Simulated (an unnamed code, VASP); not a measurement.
# Cross-check of W2N between VASP and the unnamed code

Wanted: the spread between two codes on one cell, functional and k mesh. The cell is taken from a series of runs on this material, whose earlier steps may have relaxed, scaled, displaced or heated it; both programs get it as it stands.

Method: plane waves, with VASP 6.6.1 beside it; PBE, in the unnamed code.

### 1. Set-up

The cell holds 3 atoms: 1 N and 2 W. Cell: a = 2.780 Å, b = 2.821 Å, c = 29.624 Å, α = 90.0°, β = 90.0°, γ = 119.5°. Vacuum lies along c.

### 2. VASP: zone-centre phonons, PBE

Second derivatives magnify differences that forces hide, and they need a tight electronic threshold.

Lines of VASP's logs that name or quote its potential files are left out.

INCAR

```
SYSTEM = W2N
PREC = Accurate
ENCUT = 600
EDIFF = 1E-08
NELM = 120
ISMEAR = 1
SIGMA = 0.2
LREAL = .FALSE.
ALGO = Normal
GGA = PE
NBANDS = 14
LASPH = .TRUE.
LORBIT = 11
LWAVE = .FALSE.
LCHARG = .FALSE.
ISIF = 2
LDIPOL = .TRUE.
IDIPOL = 3
DIPOL = 0.5 0.5 0.338
LVHAR = .TRUE.
IBRION = 8
GGA_COMPAT = .FALSE.
NELMDL = -8
KPAR = 2
```

POSCAR

```
W2N
1.0
    2.7796736243      0.0000000000      0.0000000000
   -1.3898368121      2.4554133323      0.0000000000
    0.0000000000      0.0000000000     29.6237063742
N W
1 2
Direct
    0.0000000000      0.0000000000      0.3375674831
    0.3308935808      0.6617871616      0.3859303942
    0.6691064192      0.3382128384      0.2892045720
```

KPOINTS

```
Automatic mesh
0
Gamma
18 18 1
0 0 0
```

Potentials, in the order of the species: N and W (PBE family, release 64).

Launch:

```console
mpirun -np 2 vasp_std
```

Numbers of over 12 decimals in the logs are rounded to 6 here.

What it wrote:

```text
[banner, memory and clock lines left out]
running    2 mpi-ranks, on    1 nodes
 distrk:  each k-point on    1 cores,    2 groups
 distr:  one band on    1 cores,    1 groups

 POSCAR found type information on POSCAR N W
 POSCAR found :  2 types and       3 ions
 LDA part: xc-table for (Slater+PW92), standard interpolation
 POSCAR, INCAR and KPOINTS ok, starting setup
 FFT: planning ... GRIDC
 FFT: planning ... GRID_SOFT
 FFT: planning ... GRID
 WAVECAR not read
 entering main loop
       N       E                     dE             d eps       ncg     rms          rms(c)
DAV:   1     0.127502283140E+03    0.12750E+03   -0.59403E+03  2548   0.956E+02
DAV:   2    -0.169125606345E+02   -0.14441E+03   -0.13646E+03  4492   0.196E+02
DAV:   3    -0.344833506324E+02   -0.17571E+02   -0.17110E+02  3554   0.834E+01
DAV:   4    -0.351212210233E+02   -0.63787E+00   -0.62420E+00  3628   0.182E+01
DAV:   5    -0.351408639081E+02   -0.19643E-01   -0.19593E-01  3590   0.269E+00
DAV:   6    -0.351417631331E+02   -0.89922E-03   -0.89892E-03  3980   0.477E-01
DAV:   7    -0.351417722048E+02   -0.90718E-05   -0.90704E-05  3670   0.456E-02
DAV:   8    -0.351417724595E+02   -0.25471E-06   -0.25487E-06  3896   0.536E-03    0.323E+01
DAV:   9    -0.319521013259E+02    0.31897E+01   -0.15017E+01  3714   0.278E+01    0.127E+01
DAV:  10    -0.315831847695E+02    0.36892E+00   -0.25148E+00  3470   0.129E+01    0.731E+00
DAV:  11    -0.314828210706E+02    0.10036E+00   -0.50549E-01  3636   0.584E+00    0.106E+00
DAV:  12    -0.314737113014E+02    0.91098E-02   -0.44982E-02  3262   0.163E+00    0.617E-01
DAV:  13    -0.314730016392E+02    0.70966E-03   -0.41225E-03  3524   0.465E-01    0.791E-02
DAV:  14    -0.314728784726E+02    0.12317E-03   -0.27104E-04  3350   0.139E-01    0.347E-02
[...]
DAV:  22    -0.314729621903E+02   -0.60945E-05   -0.27867E-07  2912   0.150E-03    0.249E-04
DAV:  23    -0.314729647246E+02   -0.25343E-05   -0.52585E-08  2524   0.662E-04    0.117E-04
DAV:  24    -0.314729663361E+02   -0.16115E-05   -0.46759E-08  2532   0.522E-04    0.727E-05
DAV:  25    -0.314729667399E+02   -0.40384E-06   -0.61476E-09  2282   0.253E-04    0.104E-04
DAV:  26    -0.314729669254E+02   -0.18548E-06   -0.24466E-09  1996   0.181E-04    0.882E-05
DAV:  27    -0.314729669716E+02   -0.46242E-07   -0.64290E-10  1652   0.971E-05    0.115E-05
DAV:  28    -0.314729669955E+02   -0.23819E-07   -0.28233E-10  1598   0.547E-05    0.502E-06
DAV:  29    -0.314729670045E+02   -0.90465E-08   -0.76467E-11  1478   0.313E-05
   1 F= -.31472967E+02 E0= -.31473430E+02  d E =0.138787E-02
 Linear response reoptimize wavefunctions to high precision
DAV:   1    -0.314729670059E+02   -0.14270E-08    0.12562E-12  2018   0.167E-05
DAV:   2    -0.314729670059E+02   -0.72760E-11    0.24378E-11  1430   0.653E-06
 Linear response DOF=           6
 Linear response progress:
  Degree of freedom:   1/  6
       N       E                     dE             d eps       ncg     rms          rms(c)
RMM:   1    -0.224036039532E+00   -0.22404E+00    0.20109E-01  5718   0.317E+00
RMM:   2    -0.225302804739E+00   -0.12668E-02   -0.10004E-02  4127   0.682E-01    0.251E-01
RMM:   3    -0.226462239735E+00   -0.11594E-02   -0.13061E-03  4255   0.206E-01    0.137E-01
RMM:   4    -0.228125453814E+00   -0.16632E-02   -0.56126E-04  3920   0.153E-01    0.266E-02
RMM:   5    -0.228077812877E+00    0.47641E-04   -0.38810E-05  4598   0.405E-02    0.422E-03
RMM:   6    -0.228026170795E+00    0.51642E-04   -0.26871E-06  4572   0.864E-03    0.928E-04
RMM:   7    -0.228014866317E+00    0.11304E-04   -0.15376E-07  4693   0.180E-03    0.367E-04
RMM:   8    -0.228014703478E+00    0.16284E-06   -0.12505E-07  4789   0.499E-04    0.923E-05
RMM:   9    -0.228014894139E+00   -0.19066E-06   -0.10488E-07  4854   0.159E-04    0.246E-05
RMM:  10    -0.228014711625E+00    0.18251E-06   -0.73427E-08  4831   0.704E-05    0.809E-06
RMM:  11    -0.228014776831E+00   -0.65206E-07   -0.58356E-09  4797   0.426E-05    0.239E-06
RMM:  12    -0.228014794720E+00   -0.17888E-07   -0.82517E-09  4995   0.305E-05    0.801E-07
RMM:  13    -0.228014795922E+00   -0.12024E-08    0.29721E-09  3877   0.266E-05    0.405E-07
 first order change of Fermi-energy  -0.13366E-02
 force on displaced ion       1 direction 1 :  -4.252   0.000   0.000
 Linear response progress:
  Degree of freedom:   2/  6
       N       E                     dE             d eps       ncg     rms          rms(c)
RMM:   1    -0.224786616854E+00   -0.22479E+00    0.20153E-01  5829   0.318E+00
RMM:   2    -0.225475829823E+00   -0.68921E-03   -0.99767E-03  4119   0.693E-01    0.255E-01
RMM:   3    -0.226606522912E+00   -0.11307E-02   -0.13559E-03  4249   0.211E-01    0.139E-01
RMM:   4    -0.228254147039E+00   -0.16476E-02   -0.58313E-04  3930   0.156E-01    0.323E-02
RMM:   5    -0.228313781913E+00   -0.59635E-04   -0.10439E-04  4442   0.556E-02    0.463E-02
RMM:   6    -0.228167138387E+00    0.14664E-03   -0.35582E-05  4230   0.322E-02    0.322E-03
RMM:   7    -0.228117657678E+00    0.49481E-04   -0.35734E-06  4469   0.824E-03    0.907E-04
RMM:   8    -0.228116342703E+00    0.13150E-05   -0.20185E-07  4749   0.193E-03    0.419E-04
RMM:   9    -0.228113008768E+00    0.33339E-05   -0.11778E-07  4666   0.614E-04    0.134E-04
RMM:  10    -0.228113493631E+00   -0.48486E-06   -0.55460E-08  5010   0.214E-04    0.446E-05
[...]
RMM:  11    -0.269739714352E+00   -0.89928E-05   -0.14906E-06  4702   0.233E-03    0.378E-04
RMM:  12    -0.269738539733E+00    0.11746E-05   -0.15355E-06  4699   0.157E-03    0.290E-04
RMM:  13    -0.269736029593E+00    0.25101E-05    0.65597E-08  4696   0.881E-04    0.143E-04
RMM:  14    -0.269734886818E+00    0.11428E-05    0.12036E-08  4672   0.406E-04    0.734E-05
RMM:  15    -0.269733362441E+00    0.15244E-05   -0.57395E-08  4635   0.382E-04    0.346E-05
RMM:  16    -0.269732312333E+00    0.10501E-05    0.81916E-09  4606   0.216E-04    0.244E-05
RMM:  17    -0.269732000916E+00    0.31142E-06    0.13367E-08  4551   0.109E-04    0.524E-06
RMM:  18    -0.269732011445E+00   -0.10529E-07   -0.43564E-08  4684   0.712E-05    0.932E-06
RMM:  19    -0.269732074206E+00   -0.62761E-07    0.20212E-08  4492   0.457E-05    0.756E-06
RMM:  20    -0.269732184539E+00   -0.11033E-06   -0.21646E-08  4416   0.324E-05    0.491E-06
RMM:  21    -0.269732351485E+00   -0.16695E-06   -0.11470E-08  4355   0.297E-05    0.324E-06
RMM:  22    -0.269732448091E+00   -0.96606E-07   -0.91539E-09  4354   0.268E-05    0.953E-07
RMM:  23    -0.269732463656E+00   -0.15565E-07   -0.68075E-09  4195   0.231E-05    0.559E-07
RMM:  24    -0.269732473078E+00   -0.94220E-08   -0.69848E-09  3771   0.233E-05    0.149E-07
 first order change of Fermi-energy  -0.16918E-02
 force on displaced ion       1 direction 3 :   0.000   0.071 -14.658
 Linear response progress:
  Degree of freedom:   4/  6
       N       E                     dE             d eps       ncg     rms          rms(c)
RMM:   1    -0.110047357424E+00   -0.11005E+00   -0.99238E-02  7658   0.202E+00
RMM:   2    -0.107268648822E+00    0.27787E-02   -0.42414E-03  7061   0.424E-01    0.199E-01
RMM:   3    -0.106172082569E+00    0.10966E-02   -0.63777E-04  7514   0.135E-01    0.117E-01
RMM:   4    -0.105558749353E+00    0.61333E-03   -0.66329E-04  7458   0.155E-01    0.229E-02
RMM:   5    -0.105603715786E+00   -0.44966E-04   -0.67127E-05  8303   0.339E-02    0.324E-02
RMM:   6    -0.105565233888E+00    0.38482E-04   -0.19966E-05  7794   0.212E-02    0.214E-03
RMM:   7    -0.105566273566E+00   -0.10397E-05   -0.24546E-06  8523   0.492E-03    0.884E-04
RMM:   8    -0.105565509008E+00    0.76456E-06    0.66896E-08  8681   0.118E-03    0.473E-04
RMM:   9    -0.105564848118E+00    0.66089E-06   -0.19382E-07  8486   0.560E-04    0.875E-05
RMM:  10    -0.105564713703E+00    0.13441E-06    0.21773E-07  9069   0.188E-04    0.381E-05
RMM:  11    -0.105564671745E+00    0.41958E-07    0.31276E-08  8665   0.901E-05    0.981E-06
RMM:  12    -0.105564680595E+00   -0.88501E-08   -0.21275E-08  9216   0.457E-05    0.462E-06
 first order change of Fermi-energy   0.61961E-04
 force on displaced ion       2 direction 1 :  -3.906   0.015  -0.017
 Linear response progress:
  Degree of freedom:   5/  6
       N       E                     dE             d eps       ncg     rms          rms(c)
RMM:   1    -0.109770817773E+00   -0.10977E+00   -0.98694E-02  4285   0.201E+00
RMM:   2    -0.107019055153E+00    0.27518E-02   -0.43399E-03  3909   0.427E-01    0.197E-01
RMM:   3    -0.105983767760E+00    0.10353E-02   -0.62284E-04  4193   0.132E-01    0.117E-01
RMM:   4    -0.105385583460E+00    0.59818E-03   -0.62004E-04  4120   0.150E-01    0.193E-02
RMM:   5    -0.105441051563E+00   -0.55468E-04   -0.58717E-05  4609   0.314E-02    0.313E-02
RMM:   6    -0.105401040332E+00    0.40011E-04   -0.21097E-05  4376   0.211E-02    0.282E-03
RMM:   7    -0.105402669922E+00   -0.16296E-05   -0.18132E-06  4639   0.519E-03    0.931E-04
RMM:   8    -0.105402238398E+00    0.43152E-06   -0.13447E-07  4810   0.128E-03    0.593E-04
RMM:   9    -0.105401434592E+00    0.80381E-06    0.41964E-08  4593   0.680E-04    0.136E-04
RMM:  10    -0.105401258610E+00    0.17598E-06   -0.16466E-08  5015   0.207E-04    0.418E-05
RMM:  11    -0.105401175748E+00    0.82862E-07   -0.56083E-08  4768   0.103E-04    0.929E-06
RMM:  12    -0.105401183879E+00   -0.81313E-08   -0.14841E-08  5105   0.496E-05    0.389E-06
 first order change of Fermi-energy   0.49408E-01
 force on displaced ion       2 direction 2 :  -0.000  -3.579   0.280
 Linear response progress:
  Degree of freedom:   6/  6
       N       E                     dE             d eps       ncg     rms          rms(c)
RMM:   1    -0.186229927264E+00   -0.18623E+00   -0.88535E-03  6767   0.285E+00
RMM:   2    -0.180772446278E+00    0.54575E-02   -0.15733E-02  4094   0.104E+00    0.874E-01
RMM:   3    -0.517294617361E+00   -0.33652E+00   -0.31094E-01  5690   0.222E+00    0.285E+00
RMM:   4    -0.148642336105E+00    0.36865E+00   -0.15172E-01  5048   0.164E+00    0.326E-01
RMM:   5    -0.148232108246E+00    0.41023E-03   -0.41926E-03  4558   0.315E-01    0.762E-02
RMM:   6    -0.148450404860E+00   -0.21830E-03   -0.19300E-04  4407   0.719E-02    0.276E-02
RMM:   7    -0.148547512713E+00   -0.97108E-04   -0.19879E-05  4557   0.261E-02    0.128E-02
RMM:   8    -0.148601889960E+00   -0.54377E-04   -0.63160E-06  4727   0.103E-02    0.466E-03
RMM:   9    -0.148641358994E+00   -0.39469E-04   -0.29794E-06  4754   0.487E-03    0.257E-03
RMM:  10    -0.148693743141E+00   -0.52384E-04   -0.23939E-06  4548   0.460E-03    0.993E-04
RMM:  11    -0.148701213021E+00   -0.74699E-05    0.87494E-07  4743   0.228E-03    0.490E-04
RMM:  12    -0.148716525561E+00   -0.15313E-04   -0.23188E-07  4609   0.217E-03    0.262E-04
RMM:  13    -0.148715405044E+00    0.11205E-05    0.52635E-07  4713   0.110E-03    0.167E-04
RMM:  14    -0.148712871767E+00    0.25333E-05    0.44336E-07  4726   0.987E-04    0.805E-05
[...]
RMM:  18    -0.148709566594E+00    0.11570E-06    0.29100E-08  4542   0.100E-04    0.974E-06
RMM:  19    -0.148709605951E+00   -0.39357E-07    0.21644E-08  4721   0.578E-05    0.819E-06
RMM:  20    -0.148709708090E+00   -0.10214E-06    0.16646E-08  4643   0.426E-05    0.625E-06
RMM:  21    -0.148709941227E+00   -0.23314E-06    0.17996E-09  4464   0.356E-05    0.442E-06
RMM:  22    -0.148710137637E+00   -0.19641E-06    0.19739E-09  4265   0.327E-05    0.203E-06
RMM:  23    -0.148710197817E+00   -0.60181E-07   -0.31221E-10  4529   0.280E-05    0.717E-07
RMM:  24    -0.148710230123E+00   -0.32306E-07   -0.17355E-09  4148   0.264E-05    0.186E-07
RMM:  25    -0.148710228527E+00    0.15962E-08   -0.15792E-09  2517   0.250E-05    0.117E-07
 first order change of Fermi-energy  -0.52498E+00
 force on displaced ion       2 direction 3 :   0.000   0.272 -13.133
 Linear response finished
```

OUTCAR, selected parts (step 2):

```text
ion  position               nearest neighbor table
   1  0.000  0.000  0.338-   2 2.16   3 2.16   3 2.16   2 2.16   3 2.17   2 2.17
   2  0.331  0.662  0.386-   1 2.16   1 2.16   1 2.17   3 3.28   3 3.28   3 3.31
   3  0.669  0.338  0.289-   1 2.16   1 2.16   1 2.17   2 3.28   2 3.28   2 3.31

  LATTYP: Found a base centered orthorhombic cell.
 ALAT       =     2.7796736243
 B/A-ratio  =     1.7666918237
 C/A-ratio  =    10.6572606637

 Subroutine GETGRP returns: Found  4 space group operations
 (whereof  2 operations were pure point group operations)

The static configuration has the point symmetry C_1h.
 The point group associated with its full space group is C_2h.

 Found     91 irreducible k-points:

   k-points           NKPTS =     91   k-points in BZ     NKDIM =     91   number of bands    NBANDS=     14

   dimension x,y,z NGX =    24 NGY =   24 NGZ =  240
   dimension x,y,z NGXF=    48 NGYF=   48 NGZF=  480

   ENCUT  =  600.0 eV  44.10 Ry    6.64 a.u.   5.55  5.64 59.17*2*pi/ulx,y,z

   NELECT =      17.0000    total number of electrons

 k-points in reciprocal lattice and weights: Automatic mesh
   0.00000000  0.00000000  0.00000000       0.003
   0.05555556 -0.00000000  0.00000000       0.012
   0.11111111 -0.00000000  0.00000000       0.012
   0.16666667  0.00000000  0.00000000       0.012
   0.22222222  0.00000000  0.00000000       0.012
   0.27777778 -0.00000000  0.00000000       0.012
   0.33333333  0.00000000  0.00000000       0.012
   0.38888889  0.00000000  0.00000000       0.012
   0.44444444  0.00000000  0.00000000       0.012
[...]
0.11111111  0.44444444  0.00000000       0.006
   0.00000000  0.50000000  0.00000000       0.003

 dipolmoment           0.000000      0.000000     -0.000000 electrons x Angstroem

 average (electrostatic) potential at core
       1 -73.4264       2 -49.0680       3 -49.0680

  Total       -1.2929211     -2.2868285     -0.0964796     -0.0000000      0.0008729      0.0000000
  in kB      -10.2453026    -18.1211753     -0.7645189     -0.0000000      0.0069173      0.0000000
  external PRESSURE =      -9.7103323 kB  Pullay stress =       0.0000000 kB

  energy-cutoff  :      600.00
  volume of cell :      202.19
      direct lattice vectors                 reciprocal lattice vectors
     2.779673624  0.000000000  0.000000000     0.359754466  0.203631704  0.000000000
    -1.389836812  2.455413332  0.000000000     0.000000000  0.407263407  0.000000000
     0.000000000  0.000000000 29.623706374     0.000000000  0.000000000  0.033756748

 POSITION                                       TOTAL-FORCE (eV/Angst)
 -----------------------------------------------------------------------------------
      0.00000      0.00000     10.00000         0.000000      0.000000      0.000000
      0.00000      1.62496     11.43269         0.000000      0.000282     -0.021490
      1.38984      0.83045      8.56731        -0.000000     -0.000282      0.021490
 -----------------------------------------------------------------------------------
    total drift:                               -0.000000     -0.000000     -0.000004

 Eigenvectors and eigenvalues of the dynamical matrix
 ----------------------------------------------------

   1 f  =   16.559307 THz   104.045192 2PiTHz  552.359014 cm-1    68.483759 meV
             X         Y         Z           dx          dy          dz
      0.000000  0.000000 10.000000    -0.000000   -0.007750    0.966118
      0.000000  1.624961 11.432689     0.000000    0.001030   -0.182421
      1.389837  0.830452  8.567311     0.000000    0.001030   -0.182421

   2 f  =    9.252036 THz    58.132258 2PiTHz  308.614709 cm-1    38.263330 meV
             X         Y         Z           dx          dy          dz
      0.000000  0.000000 10.000000    -0.000000   -0.981398   -0.007392
      0.000000  1.624961 11.432689     0.000000    0.135638    0.002038
      1.389837  0.830452  8.567311     0.000000    0.135638    0.002038

   3 f  =    8.777351 THz    55.149721 2PiTHz  292.780906 cm-1    36.300190 meV
             X         Y         Z           dx          dy          dz
      0.000000  0.000000 10.000000    -0.981513    0.000000    0.000000
      0.000000  1.624961 11.432689     0.135338   -0.000000   -0.000000
      1.389837  0.830452  8.567311     0.135338   -0.000000   -0.000000

   4 f  =    4.231095 THz    26.584756 2PiTHz  141.134146 cm-1    17.498396 meV
             X         Y         Z           dx          dy          dz
      0.000000  0.000000 10.000000    -0.000000    0.000000   -0.000000
      0.000000  1.624961 11.432689    -0.000000   -0.041439    0.705892
      1.389837  0.830452  8.567311     0.000000    0.041439   -0.705892

   5 f  =    2.749797 THz    17.277482 2PiTHz   91.723343 cm-1    11.372240 meV
             X         Y         Z           dx          dy          dz
      0.000000  0.000000 10.000000     0.000000   -0.000000   -0.000000
      0.000000  1.624961 11.432689    -0.707107   -0.000000   -0.000000
      1.389837  0.830452  8.567311     0.707107    0.000000    0.000000

   6 f  =    2.515057 THz    15.802569 2PiTHz   83.893271 cm-1    10.401435 meV
             X         Y         Z           dx          dy          dz
      0.000000  0.000000 10.000000     0.000000    0.000000   -0.000000
      0.000000  1.624961 11.432689     0.000000   -0.705892   -0.041439
      1.389837  0.830452  8.567311    -0.000000    0.705892    0.041439

   7 f/i=    0.001115 THz     0.007009 2PiTHz    0.037207 cm-1     0.004613 meV
             X         Y         Z           dx          dy          dz
      0.000000  0.000000 10.000000     0.191397   -0.000000    0.000000
      0.000000  1.624961 11.432689     0.694034   -0.000000    0.000000
      1.389837  0.830452  8.567311     0.694034   -0.000000    0.000000

   8 f/i=    0.002866 THz     0.018006 2PiTHz    0.095593 cm-1     0.011852 meV
             X         Y         Z           dx          dy          dz
      0.000000  0.000000 10.000000    -0.000000   -0.191826    0.000159
      0.000000  1.624961 11.432689    -0.000000   -0.693975    0.000579
      1.389837  0.830452  8.567311    -0.000000   -0.693975    0.000579

   9 f/i=    1.131616 THz     7.110153 2PiTHz   37.746647 cm-1     4.679986 meV
             X         Y         Z           dx          dy          dz
      0.000000  0.000000 10.000000     0.000000    0.001021    0.257996
      0.000000  1.624961 11.432689     0.000000    0.000458    0.683168
      1.389837  0.830452  8.567311     0.000000    0.000458    0.683168

 ELASTIC MODULI CONTR FROM IONIC RELAXATION (kBar)
 Direction    XX          YY          ZZ          XY          YZ          ZX
 --------------------------------------------------------------------------------
 XX        -312.0103   -294.1798   -358.9422     -0.0000     40.1230      0.0000
 YY        -294.1798   -402.0203   -395.3756     -0.0000    -27.1252     -0.0000
 ZZ        -358.9422   -395.3756   -438.9485     -0.0000     16.4841      0.0000
 XY          -0.0000     -0.0000     -0.0000     -1.0853     -0.0000     11.6952
 YZ          40.1230    -27.1252     16.4841     -0.0000    -39.0073     -0.0000
 ZX           0.0000     -0.0000      0.0000     11.6952     -0.0000   -126.0276
 --------------------------------------------------------------------------------

 vacuum level on the upper side and lower side of the slab         2.593         2.593
```

This run has no spin polarisation, so a moment on W, if there is one, isn't seen. Its electron count is odd, so without a moment it is a metal by construction. Energies printed during the response cycles are not total energies of the cell. The data set W keeps the semicore shell frozen, which is cheaper and a little less accurate.

### Correction: the dipole correction in a response run

The input of VASP's phonon run in step 2 combines linear response (IBRION = 8) with the dipole correction (LDIPOL). VASP doesn't warn of that, but in this version the combination can spoil the modes that move atoms along the normal. The modes show it: a free slab can be moved in any direction at no cost, so three of them must be zero, yet only two lie within 10 cm⁻¹ of zero.

The rerun leaves the dipole correction out. Changes to INCAR:

```diff
-LDIPOL = .TRUE.
-IDIPOL = 3
-DIPOL = 0.5 0.5 0.338
-LVHAR = .TRUE.
-KPAR = 2
+KPAR = 8
```

KPAR shares the k points among the ranks. The runs of the test:

| run | LDIPOL |
| --- | --- |
| first run | on |
| rerun | off |
| finite displacements | on |

The modes in cm⁻¹, with imaginary ones negative and each column sorted, so that a row need not be the same vibration throughout:

| no. | first run | rerun | finite displacements |
| --- | --- | --- | --- |
| 1 | -37.7 | -0.4 | -0.1 |
| 2 | -0.1 | 0.0 | 0.0 |
| 3 | 0.0 | 0.0 | 0.0 |
| 4 | 83.9 | 83.9 | 83.9 |
| 5 | 91.7 | 91.7 | 91.5 |
| 6 | 141.1 | 141.1 | 140.5 |
| 7 | 292.8 | 292.8 | 292.2 |
| 8 | 308.6 | 308.6 | 307.7 |
| 9 | 552.4 | 600.4 | 600.3 |

Finite displacements (IBRION = 6) are an independent check, and do work with the dipole correction. Row by row, the rerun and that check differ by at most 0.9 cm⁻¹. The first run was on 2 MPI ranks of Intel Xeon Platinum 8488C (Sapphire Rapids), shared host. The new runs used another build of VASP 6.6.1, on 8 MPI ranks of AMD EPYC (Zen 3) in a virtual machine, shared host.

Row by row, the first run and the rerun differ most at no. 1 (-37.7 against -0.4 cm⁻¹) and no. 9 (552.4 against 600.4 cm⁻¹). These values supersede the first ones. Other numbers and conclusions above still rest on the first settings, and may be off too.

[end of part 1 of 2]

[Lines on the potential files, build, host, timing and source positions are cut from VASP's logs without a mark.]

[Logs are printed without paths, hosts, clocks, repeated set-up lines and the standing remarks that a program may print on its own settings, such as how far it seeks lower states.]

[Hosts, paths, dates, database ids (printed as entryN), source tags and the programs' standing remarks are cut or masked in the printed files.]

[VASP runs that did not converge can be left out without a line of their own.]
